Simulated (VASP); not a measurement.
Input of a VASP 6.6.1 run:

INCAR

```
SYSTEM = Cr
PREC = Accurate
ENCUT = 600
EDIFF = 1E-7
ISMEAR = 0
SIGMA = 0.1
LREAL = .False.
LASPH = .True.
NELM = 60
ALGO = Normal
ISIF = 3
LWAVE = .False.
LCHARG = .False.
GGA = PE
IBRION = 2
NSW = 90
EDIFFG = -0.04
```

The input KPOINTS:

```
Automatic mesh
0
Gamma
  4 4 4
  0 0 0
```

The input POSCAR:

```
Cr
1.0
    3.9324309181      0.0000000000      0.0000000000
    0.0000000000      3.9324309181      0.0000000000
    0.0000000000      0.0000000000      3.9324309181
Cr
4
Direct
    0.0300000000      0.0300000000      0.0300000000
    0.4700000000      0.9700000000      0.5300000000
    0.5300000000      0.4700000000      0.9700000000
    0.9700000000      0.5300000000      0.4700000000
```

Potentials or basis: VASP PAW PBE potentials, release 64 (Cr_pv).

Run with:

```sh
$ cat potpaw_PBE.64/Cr_pv/POTCAR > POTCAR
$ mpirun -np 1 vasp_std > vasp.out
```

Q: Predict the relaxed cell.

A: a = 3.624 Å, b = 3.624 Å, c = 3.624 Å, α = 90.00°, β = 90.00°, γ = 90.00°.

Q: Predict the relaxed volume.

A: 11.90 Å³/atom.

Q: Estimate the space group after relaxing (to 0.05 Å).

A: Fm-3m (No. 225).

Forces on the atoms (eV/Å):
```
Cr  -0.001 -0.001 -0.001
Cr   0.001  0.001 -0.001
Cr  -0.001  0.001  0.001
Cr   0.001 -0.001  0.001
```

Caveat: the k points lie up to 0.43 Å⁻¹ apart in the final cell; the volume moved by over 15 % at a fixed basis, so the end points are rough; the bands computed are all filled at some k points, so no gap is given; the run has no spin polarisation. Spin polarisation is off, so any magnetic state and its effect on volume and gap are missing.

The PBE cell relaxation behind this (4 atoms in its input) needed 4.2 min (wall time) on one MPI rank of Intel Xeon Platinum 8488C (Sapphire Rapids). The host was shared with other jobs.

Refining the calculation:

The output of the VASP run above holds a warning:

```
Your highest band is occupied at some k-points! Unless you are
performing a calculation for an insulator or semiconductor, without
unoccupied bands, you have included TOO FEW BANDS!! Please increase
the parameter NBANDS in file INCAR to ensure that the highest band
is unoccupied at all k-points. It is always recommended to include
a few unoccupied bands to accelerate the convergence of
molecular-dynamics runs (even for insulators or semiconductors),
since the presence of unoccupied bands improves wavefunction
prediction and helps to suppress 'band-crossings'.
```

With 28 bands the highest one wasn't always empty. A run without an empty band can't tell whether further states should be occupied, and if they should, its results are off.

So the calculation was run again with this line in the INCAR, and nothing else changed:

```
NBANDS = 40
```

The warning no longer appears.

|  | first run | second run |
| --- | --- | --- |
| relaxed volume per atom (Å³) | 11.90 | 11.90 |
| relaxed length of the first cell vector (Å) | 3.624 | 3.624 |

Here the values hardly move, which could only be known by checking.

Both runs used VASP 6.6.1, the later one in a build with local bug fixes. The second took 156 s on one core of an Intel Xeon 6975P-C, on a shared host.
